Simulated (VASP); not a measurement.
Here is a VASP 6.6.1 calculation.

Contents of POSCAR:

```
Pt
1.0
    2.7294839214      0.0000000000      0.0000000000
   -1.3647419607      2.3638024151      0.0000000000
    0.0000000000      0.0000000000      9.8102718389
Pt
4
Direct
    0.3333333333      0.6666666667      0.3809354293
    0.6666666667      0.3333333333      0.8809354293
    0.6666666667      0.3333333333      0.6190645707
    0.3333333333      0.6666666667      0.1190645707
```

Contents of INCAR.step1:

```
PREC = Accurate
ENCUT = 600
ISMEAR = 0
SIGMA = 0.1
LREAL = False
LASPH = True
NELM = 60
GGA = PE
ALGO = Normal
EDIFF = 1E-4
LWAVE = True
LCHARG = False
```

The input INCAR.step2:

```
PREC = Accurate
ENCUT = 600
EDIFF = 1E-6
ISMEAR = 0
SIGMA = 0.1
LREAL = False
LASPH = True
NELM = 60
ALGO = Normal
ISIF = 3
LWAVE = False
LCHARG = False
METAGGA = R2SCAN
LMIXTAU = True
IBRION = 2
NSW = 90
EDIFFG = -0.04
ISTART = 1
```

KPOINTS

```
Automatic mesh
0
Gamma
  9 9 2
```

Potentials or basis: VASP PAW PBE potentials, release 64 (Pt).

Command:

```console
$ cat potpaw_PBE.64/Pt/POTCAR > POTCAR
$ cp INCAR.step1 INCAR
$ mpirun -np 1 vasp_std > vasp.out
$ cp INCAR.step2 INCAR
$ mpirun -np 1 vasp_std > vasp.out
```

Predict the space group after relaxing (to 0.1 Å).

P6_3/mmc (No. 194).

Estimate the relaxed volume.

15.90 Å³/atom.

Estimate the relaxed cell.

a = 2.714 Å, b = 2.714 Å, c = 9.971 Å, α = 90.00°, β = 90.00°, γ = 120.00°.

Final structure:
```
Pt
1.0
     2.71398    0.00000    0.00000
    -1.35699    2.35038    0.00000
     0.00000    0.00000    9.97057
Pt
4
Direct
  0.33333 0.66667 0.38051
  0.66667 0.33333 0.88051
  0.66667 0.33333 0.61949
  0.33333 0.66667 0.11949
```

Caveat: the highest band isn't always empty, so the run may have too few bands; the PAW data sets were made with another functional, which shifts forces and pressure a little.

Cost: the r2SCAN cell relaxation behind this (4 atoms in its input) took 11 min of wall time on one MPI rank of Intel Xeon 6975P-C (Granite Rapids). The host was shared with other jobs.

A second look at the settings:

There is a warning in the output of the VASP run above:

```
Your highest band is occupied at some k-points! Unless you are
performing a calculation for an insulator or semiconductor, without
unoccupied bands, you have included TOO FEW BANDS!! Please increase
the parameter NBANDS in file INCAR to ensure that the highest band
is unoccupied at all k-points. It is always recommended to include
a few unoccupied bands to accelerate the convergence of
molecular-dynamics runs (even for insulators or semiconductors),
since the presence of unoccupied bands improves wavefunction
prediction and helps to suppress 'band-crossings'.
```

With 24 bands the highest one wasn't always empty. A run without an empty band can't tell whether further states should be occupied, and if they should, its results are off.

The run was repeated with this line in the INCAR, all else as before:

```
NBANDS = 34
```

The warning no longer appears.

|  | first run | second run |
| --- | --- | --- |
| relaxed volume per atom (Å³) | 15.90 | 15.90 |
| relaxed length of the first cell vector (Å) | 2.714 | 2.714 |
| relaxed length of the third cell vector (Å) | 9.971 | 9.971 |

Here the values hardly move, which could only be known by checking.

Both runs used VASP 6.6.1, the later one in a build with local bug fixes. The second took 7.2 min on one core of an Intel Xeon 6975P-C, on a shared host.
